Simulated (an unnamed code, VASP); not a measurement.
# PtS2 in two plane-wave programs, part 2 of 2

One calculation is typed for both programs; each brings its own data sets. How far apart do they land? The cell is taken from a series of runs on this material, whose earlier steps may have relaxed, scaled, displaced or heated it; both programs get it as it stands.

VASP 6.6.1 and the unnamed code.

So far: Set-up; VASP: G0W0 gap, PBE.

## Step 3: unnamed code: G0W0 gap, PBE

Level of this step: the unnamed code beside VASP: G0W0 on Kohn-Sham DFT, plane waves, PBE (unnamed code).

The unnamed code runs on its PAW soft_1 files.

The same cell, functional and mesh now go to the unnamed code, which takes its cutoff from its data sets.

The input, input.yaml:

```yaml
crystal:
  lattice:
    - [3.5482051191, 0.0, 0.0]
    - [-1.7741025596, 3.072835771, 0.0]
    - [0.0, 0.0, 38.4]
  atoms:
    - { symbol: Pt, position: [0.0, 0.0, 0.4332705896] }
    - { symbol: S, position: [0.3333333333, 0.6666666667, 0.4651733962] }
    - { symbol: S, position: [0.6666666667, 0.3333333333, 0.4009256785] }
    - { symbol: Pt, position: [0.3333333333, 0.6666666667, 0.5667712409] }
    - { symbol: S, position: [0.0, 0.0, 0.5990743215] }
    - { symbol: S, position: [0.6666666667, 0.3333333333, 0.53471209] }
  periodic: [true, true, false]
kpoints:
  mp_grid: { grid: [6, 6, 1] }
hamiltonian:
  xc: pbe
  pseudopotentials: { kind: paw, paw: { folder: soft_1 } }
scf:
  occupations: { method: fixed }
  convergence: { dr2_threshold: 1.0e-10 }
gw:
  n_empty_bands: 617
  ecut_chi: 75.0
  qp_bands: [v2, c2]
  qp_kpoints: band_edges
  screening: { model: contour_deformation }
```

Command:

```sh
> dft run input.yaml --threads 4 --pin off --max-ram 17510MiB --backend cpu --events-out ev --progress --plain --runs-dir out
```

Numbers of over 12 decimals in the logs are rounded to 6 here.

The program printed:

```text
Engine: dft, aarch64-unknown-linux-gnu
Pseudopotentials: kind: paw
Pseudopotential: Pt, paw, valence charge 18, recommended cutoff 420 eV (normal), soft_1/Pt.paw
Pseudopotential: S, paw, valence charge 6, recommended cutoff 420 eV (normal), soft_1/S.paw
Functional definition: PBE
  parameter kappa = 0.804
  parameter beta = 0.066725
  exchange = pbe_x(kappa = kappa, mu = beta*pi^2/3)
  correlation = pbe_c(beta = beta)
Crystal: 6 atoms, lattice volume = 418.677 Å³
Basis set: ecut = 420 eV, 8067 PW (Γ)
Bands: 36, of which v1, the nominal top of the filled ones, is band 30 counted from 1 (29 counted from 0)
Symmetry: 6 space group operations
Space group: P3m1 (ITA 156), of the structure as read, at distance tolerance 7.5e-5 Å
k-points: 7 of 36 (time reversal used)
Non-local potential: Pt, projectors of the file, l = 0: 3, l = 1: 2, l = 2: 2, l = 3: 1
Non-local potential: S, projectors of the file, l = 0: 2, l = 1: 2, l = 2: 1
PAW form: soft (Blöchl's): semilocal exchange-correlation on the pseudo side does not see the compensation charge
PAW one-centre angular grid: Pt, 590 points (default); XC on 64 Gauss nodes
PAW one-centre angular grid: S, 110 points (default); XC on 64 Gauss nodes
Initial density: superposition of atomic densities (neutral atoms: chi_scale 0, normalization atom)
Initial wavefunctions: pseudopotential atomic-orbital guess
Functional: x = pbe(κ = 0.804, μ = 0.219515), c = pbe(β = 0.066725)
SCF iter   1: F=—  HF=-28662.432178 eV  |F-HF|=—  |Δ(HF+E_count)|=         —  Δρ=5.22e-2  dr2=1.39e1  ethr=3.10e-3  ⟨swp⟩=7.4  Hψ=1435  notcnv=0  defer=20
preconditioner: auto → Resta (q_TF=auto, 1.974 Å⁻¹)  ε∞=3.0  [insulator: Δε(μ)=1.589 eV  Ē_g=8.571 eV  n_scr=24 (ndim 8)  ℏωp=12.0 eV  f_vac=0.709  ε∞_Penn≈3.0  vacuum switching on, ρ_ref=5.3e-3 e/Å³]
SCF iter   2: F=—  HF=-28660.740600 eV  |F-HF|=—  |Δ(HF+E_count)|=    1.69e0  Δρ=2.66e-2  dr2=4.95e0  ethr=3.10e-3  ⟨swp⟩=4.7  Hψ=825  notcnv=0  defer=22
SCF iter   3: F=—  HF=-28659.798308 eV  |F-HF|=—  |Δ(HF+E_count)|=   9.42e-1  Δρ=1.10e-2  dr2=1.85e-1  ethr=3.10e-3  ⟨swp⟩=4.4  Hψ=632  notcnv=0  defer=24
SCF iter   4: F=—  HF=-28659.878189 eV  |F-HF|=—  |Δ(HF+E_count)|=   7.99e-2  Δρ=5.11e-3  dr2=9.40e-1  ethr=3.09e-4  ⟨swp⟩=4.1  Hψ=643  notcnv=0  defer=28
SCF iter   5: F=—  HF=-28659.803545 eV  |F-HF|=—  |Δ(HF+E_count)|=   7.46e-2  Δρ=2.01e-3  dr2=2.32e-2  ethr=3.09e-4  ⟨swp⟩=3.7  Hψ=425  notcnv=0  defer=28
SCF iter   6: F=—  HF=-28659.802261 eV  |F-HF|=—  |Δ(HF+E_count)|=   1.28e-3  Δρ=7.23e-4  dr2=1.51e-2  ethr=3.86e-5  ⟨swp⟩=4.7  Hψ=696  notcnv=0  defer=28
SCF iter   7: F=—  HF=-28659.801200 eV  |F-HF|=—  |Δ(HF+E_count)|=   1.06e-3  Δρ=3.93e-4  dr2=1.58e-3  ethr=2.51e-5  ⟨swp⟩=3.4  Hψ=314  notcnv=0  defer=28
SCF iter   8: F=—  HF=-28659.801182 eV  |F-HF|=—  |Δ(HF+E_count)|=   1.78e-5  Δρ=2.01e-4  dr2=2.94e-4  ethr=2.63e-6  ⟨swp⟩=3.0  Hψ=491  notcnv=0  defer=28
SCF iter   9: F=—  HF=-28659.801142 eV  |F-HF|=—  |Δ(HF+E_count)|=   4.03e-5  Δρ=5.95e-5  dr2=2.55e-5  ethr=4.90e-7  ⟨swp⟩=2.9  Hψ=441  notcnv=0  defer=28
SCF iter  10: F=—  HF=-28659.801145 eV  |F-HF|=—  |Δ(HF+E_count)|=   3.09e-6  Δρ=2.24e-5  dr2=5.31e-6  ethr=4.26e-8  ⟨swp⟩=3.9  Hψ=613  notcnv=0  defer=28
SCF iter  11: F=—  HF=-28659.801147 eV  |F-HF|=—  |Δ(HF+E_count)|=   1.49e-6  Δρ=7.41e-6  dr2=4.44e-7  ethr=8.85e-9  ⟨swp⟩=2.4  Hψ=412  notcnv=0  defer=26
SCF iter  12: F=—  HF=-28659.801147 eV  |F-HF|=—  |Δ(HF+E_count)|=   4.13e-7  Δρ=1.57e-6  dr2=1.35e-8  ethr=7.40e-10  ⟨swp⟩=3.0  Hψ=503  notcnv=0  defer=25
SCF iter  13: F=—  HF=-28659.801147 eV  |F-HF|=—  |Δ(HF+E_count)|=   3.43e-8  Δρ=4.77e-7  dr2=4.33e-9  ethr=2.25e-11  ⟨swp⟩=3.1  Hψ=558  notcnv=0  defer=25
SCF iter  14: F=—  HF=-28659.801147 eV  |F-HF|=—  |Δ(HF+E_count)|=   1.15e-9  Δρ=3.92e-7  dr2=5.42e-9  ethr=7.22e-12  ⟨swp⟩=3.3  Hψ=489  notcnv=0  defer=25
SCF iter  15: F=—  HF=-28659.801147 eV  |F-HF|=—  |Δ(HF+E_count)|=  2.55e-10  Δρ=1.75e-7  dr2=1.01e-9  ethr=7.22e-12  ⟨swp⟩=1.6  Hψ=282  notcnv=0  defer=25
SCF iter  16: F=-28659.801147 eV  HF=-28659.801147 eV  |F-HF|=1.16e-10  |Δ(HF+E_count)|=  1.09e-11  Δρ=4.79e-8  dr2=1.86e-11  ethr=1.00e-12  ⟨swp⟩=23.0  Hψ=1737  notcnv=0
SCF 1 converged in 16 iterations: F = -28659.801147 eV  dr2 = 1.86e-11
  greatest PAW one-centre occupation: 1.000 electrons in one spin orbital (limit 2), on the Pt atom at site 0 (counted from 0), in its partial waves of l = 0
NSCF: frozen V_eff on 7 k-points
G₀W₀ screening: q 1/7
[... further progress lines ...]
SCF converged after 16 iterations
Free energy (F): -28659.801147 eV
Harris-Foulkes:  -28659.801147 eV  (|F-HF|=1.16e-10)
Internal energy: -28659.801147 eV  (E = F + TS)
E sigma→0 (E₀):  -28659.801147 eV
Fermi energy:    -5.802429 eV
--- Per-component energies (eV) ---
  E_band       = -1617.596424
  E_kinetic    = 1611.632425
  E_local      = -199008.871180  (includes V_loc(G=0)·N_el)
  E_nonlocal   = 543.838899
  E_hartree    = 98390.378936
  E_xc         = -819.079873
  E_vxc        = -872.077283  (∫ρ·V_xc dr)
  E_paw        = -21400.841146  (= ΣΔE_a)
  E_vpaw       = -672.879050  (= ΣTr[D̂ρ^β])
  E_aug_tail   = 0.002225  (compensation charges beyond the density's cutoff)
  E_ewald      = 92023.138567
  E_smearing   = -0.000000  (= −TS)
  E_closure    = -0.000000  (closes the sum)
  Σ components = -28659.801147   (vs F -28659.801147, Δ=0.00e0)
--- Band table (eV; the first three rows and the last of 7) ---
  k-point 0: bands = [... 26 lower, -6.7405, -6.5629, -6.5629, -6.1022, -3.2641, -3.2641, -3.0307, -3.0307, ... 2 higher]
  k-point 1: bands = [... 26 lower, -6.5916, -6.4866, -6.4267, -5.8024, -4.3264, -4.1124, -3.6299, -3.3361, ... 2 higher]
  k-point 2: bands = [... 26 lower, -7.3161, -7.1248, -6.9986, -6.5924, -4.4031, -3.7953, -3.7032, -3.3435, ... 2 higher]
  k-point 6: bands = [... 26 lower, -7.2650, -7.1301, -6.9684, -6.9552, -4.4823, -4.2774, -4.1623, -3.7952, ... 2 higher]
--- G₀W₀: contour deformation, 7 samples at zero and on the imaginary axis and 1 off it, 36 q-points, 617 empty bands' worth ---
  eigenvalues of the whole cell's RPA ε∞ on this k-mesh (on a slab, of 1 + 4πα/V) = 1.2310, 5.0536, 5.0536; static W/v taken at q = 0 is 0.378621
  bands read: the sum over 647 bands ends inside a degenerate multiplet in 1 slot, whose members it reads at an even weight; the widest, k=0: bands 647 to 648 (counted from 1) at 1/2 each
  gw.qp_kpoints: band_edges: 6 of 7 stored k-points solved, in 1 pass; an edge of the gap read off the rows below is read off those points alone
    valence top: of the k-points left out ik 3 came nearest to being solved in a further pass, in band 30 (counted from 1, as in the quasiparticle table): it holds the edge there only if its correction is more favourable than any solved in that band by at least 1.775 eV; those differ by 0.099 eV
    conduction bottom: of the k-points left out ik 3 came nearest to being solved in a further pass, in band 31 (counted from 1, as in the quasiparticle table): it holds the edge there only if its correction is more favourable than any solved in that band by at least 0.840 eV; those differ by 0.080 eV
    ik  band        ε_KS         Σx   Σc(E_QP)       V_xc       Z   E_QP_lin       E_QP  E_QP is
     0    29     -6.5629   -18.3114     1.7046   -16.3987  0.7164    -6.7724    -6.7710  root
     0    30     -6.1022   -18.4263     1.6368   -16.5925  0.7159    -6.3004    -6.2993  root
     0    31     -3.2641   -16.8815    -3.2034   -20.6899  0.6965    -2.6439    -2.6592  root
     0    32     -3.2641   -16.8815    -3.2034   -20.6899  0.6965    -2.6439    -2.6592  root
     1    29     -6.4267   -21.7212     2.5689   -18.8849  0.7119    -6.6966    -6.6941  root
     1    30     -5.8024   -20.7358     1.8871   -18.6826  0.7210    -5.9692    -5.9685  root
     1    31     -4.3264   -16.3975    -2.8185   -19.7409  0.7288    -3.7928    -3.8017  root
     1    32     -4.1124   -16.3810    -2.9103   -19.8335  0.7262    -3.5599    -3.5701  root
     2    29     -6.9986   -21.8758     2.7976   -18.8066  0.7000    -7.2727    -7.2702  root
     2    30     -6.5924   -21.9032     2.6105   -19.0500  0.7094    -6.8371    -6.8350  root
     2    31     -4.4031   -17.2543    -2.9103   -20.7163  0.7272    -3.8416    -3.8514  root
     2    32     -3.7953   -16.7465    -3.1933   -20.5088  0.7127    -3.2106    -3.2263  root
     4    29     -6.4862   -20.8935     2.3621   -18.2763  0.7130    -6.7435    -6.7413  root
     4    30     -6.1721   -21.2966     2.1837   -18.9137  0.7186    -6.3725    -6.3713  root
     4    31     -4.4556   -15.9548    -2.9722   -19.4657  0.7281    -3.9076    -3.9170  root
     4    32     -4.3014   -16.4803    -3.0362   -20.0822  0.7255    -3.7249    -3.7358  root
     5    29     -6.9007   -23.3154     2.9616   -20.0917  0.7082    -7.1654    -7.1628  root
     5    30     -6.7202   -23.5092     2.9313   -20.3301  0.7106    -6.9702    -6.9679  root
     5    31     -4.3757   -16.3082    -2.9866   -19.8368  0.7255    -3.8239    -3.8338  root
     5    32     -4.1216   -16.3576    -3.1333   -20.0580  0.7202    -3.5425    -3.5545  root
     6    29     -6.9684   -25.3861     3.4665   -21.6620  0.7053    -7.2285    -7.2260  root
     6    30     -6.9552   -25.2396     3.4494   -21.5253  0.7044    -7.2229    -7.2201  root
     6    31     -4.4823   -16.7012    -3.0834   -20.3543  0.7255    -3.9018    -3.9126  root
     6    32     -4.2774   -16.2238    -3.2416   -20.0266  0.7215    -3.7048    -3.7162  root
```

It took 10 min on 4 threads of Arm Neoverse V2, shared host; peak memory 7.4 GiB.

## Step 4: Side by side

Known differences besides the potentials themselves: fixed occupations in the unnamed code, narrow Gaussian smearing in VASP; the unnamed code cuts the interaction across the vacuum, VASP repeats the sheet without a dipole correction; the cutoff is 420 eV in the unnamed code and 340 eV in VASP; the unnamed code integrates over frequency by contour deformation, VASP on a grid of NOMEGA points; the unnamed code's G0W0 levels solve the quasiparticle equation, VASP's are linearised. Total energies have different zeros and are not compared.

Both answers:

```csv
quantity,unnamed code,VASP,difference
G0W0 gap on the mesh (eV),2.05,2.65,-0.60
Kohn-Sham gap under it (eV),1.32,1.32,0.00
```

VASP's log warns that its frequency grid doesn't suit quasiparticle energies on this mesh. Where the cell holds vacuum, a pressure given here is an average over it and none of the material.

## Step 5: Results

| Quantity | Value |
| --- | --- |
| difference in G0W0 gap on the mesh (G0W0 gap, PBE) | -0.60 eV |

**Reading.** The difference in G0W0 gap on the mesh is -0.60 eV (G0W0 gap, PBE). What causes the difference of the G0W0 gap, PBE pair stays open here. Such differences can come from data sets, numerical settings and the points named under the comparisons, not from the functional's error against experiment.

## Rerun on a finer frequency grid

The main run discussed here is from an earlier part, so its input isn't shown above.

The log of VASP's G0W0 run flags a fault:

```text
 -----------------------------------------------------------------------------
|                                                                             |
|           W    W    AA    RRRRR   N    N  II  N    N   GGGG   !!!           |
|           W    W   A  A   R    R  NN   N  II  NN   N  G    G  !!!           |
|           W    W  A    A  R    R  N N  N  II  N N  N  G       !!!           |
|           W WW W  AAAAAA  RRRRR   N  N N  II  N  N N  G  GGG   !            |
|           WW  WW  A    A  R   R   N   NN  II  N   NN  G    G                |
|           W    W  A    A  R    R  N    N  II  N    N   GGGG   !!!           |
|                                                                             |
|     Automatic setting of frequency mesh for GW failed. Frequency mesh       |
|     properly not suitable for determining QP energies. Consider             |
|     increasing number of kpoints.                                           |
|                                                                             |
 -----------------------------------------------------------------------------
```

NOMEGA = 64 has to cover frequencies up to 195 eV, and near 10 eV its points are 0.98 eV apart. Its first step, 1.05 eV, is too large beside a starting gap of 1.32 eV. The warning suggests more k points, but the grid itself can be refined on the same mesh. A coarse grid also brings a wide broadening, because the default CSHIFT goes as OMEGAMAX/NOMEGA, and that shifts the quasiparticle levels.

The rerun takes more frequencies, sets the end of the grid's dense part (OMEGAMAX), and fixes CSHIFT so that grid and broadening can be tested one at a time. After a fresh ground state and empty bands, the GW step runs with these changes:

```diff
-NBANDS = 647
+NBANDS = 648
-NOMEGA = 64
+NOMEGA = 384
+MAXMEM = 1400
+OMEGAMAX = 30
+CSHIFT = 0.2
```

MAXMEM only caps each rank's memory. NBANDS is rounded up to a multiple of the ranks. Started by `mpirun -np 27 vasp_std`, it gives these band edges in OUTCAR:

```text
 k-point   2 :       0.1667    0.0000    0.0000
  band No.  KS-energies  QP-energies   sigma(KS)   V_xc(KS)     V^pw_x(r,r')   Z            occupation Imag(sigma)
    ...
     30      -2.6337      -2.8246     -15.6189     -15.3667     -17.4415       0.7571       2.0000       0.0267
    ...
 k-point   5 :       0.1667    0.1667    0.0000
  band No.  KS-energies  QP-energies   sigma(KS)   V_xc(KS)     V^pw_x(r,r')   Z            occupation Imag(sigma)
    ...
     31      -1.2898      -0.6026     -14.7456     -15.6494     -12.1381       0.7604       0.0000      -0.0304
```

All runs of the test:

| run | NOMEGA | OMEGAMAX (eV) | CSHIFT (eV) | spacing near 10 eV (eV) | grid warning | gap (eV) |
| --- | --- | --- | --- | --- | --- | --- |
| first run | 64 | default | default | 0.98 | yes | 2.650 |
| the same again | 64 | default | default | 0.98 | yes | 2.650 |
| test | 192 | 30 | 0.4 | 0.30 | no | 2.257 |
| test | 192 | 30 | 0.2 | 0.30 | no | 2.219 |
| rerun | 384 | 30 | 0.2 | 0.15 | no | 2.222 |
| test | 384 | 30 | 0.1 | 0.15 | no | 2.212 |

Doubling the grid from 192 to 384 points moves the gap by 3 meV, and the warning is gone. Halving the broadening from 0.4 to 0.2 eV moves it by 38 meV, and halving it again by 11 meV. So the frequency integration is now good to about 0.03 eV. Differences are taken before rounding. The first run was on 1 × NVIDIA H100 80GB HBM3 (shared with other runs) with 1 MPI rank × 3 threads of AMD EPYC 7R13 (Zen 3), shared host. The new runs used another build of VASP 6.6.1, on 27 MPI ranks of AMD EPYC (Zen 4) in a virtual machine, shared host.

The quasiparticle gap on this mesh is 2.22 eV, not 2.65 eV: the first grid put it 0.43 eV (19 %) too high. The GW correction to the starting gap is +0.91 eV in place of +1.33 eV. Anything else that rests on VASP's first quasiparticle levels still carries the first grid's error. Convergence in the bands, the response cutoff and the k mesh is a separate matter, which this test doesn't settle.

Beside the unnamed code, whose run is unchanged:

| quantity (eV) | unnamed code | VASP, first | VASP, rerun | difference, first | difference, rerun |
| --- | --- | --- | --- | --- | --- |
| G0W0 gap | 2.05 | 2.65 | 2.22 | -0.60 | -0.17 |

The two programs' G0W0 gaps were 0.60 eV apart, and now are 0.17 eV apart. Most of the first difference came from VASP's frequency grid.

[Lines on the potential files, build, host, timing and source positions are cut from VASP's logs without a mark.]

[Logs are printed without paths, hosts, clocks, repeated set-up lines and the standing remarks that a program may print on its own settings, such as how far it seeks lower states.]

[Hosts, paths, dates, database ids (printed as entryN), source tags and the programs' standing remarks are cut or masked in the printed files.]

[VASP runs that did not converge can be left out without a line of their own.]
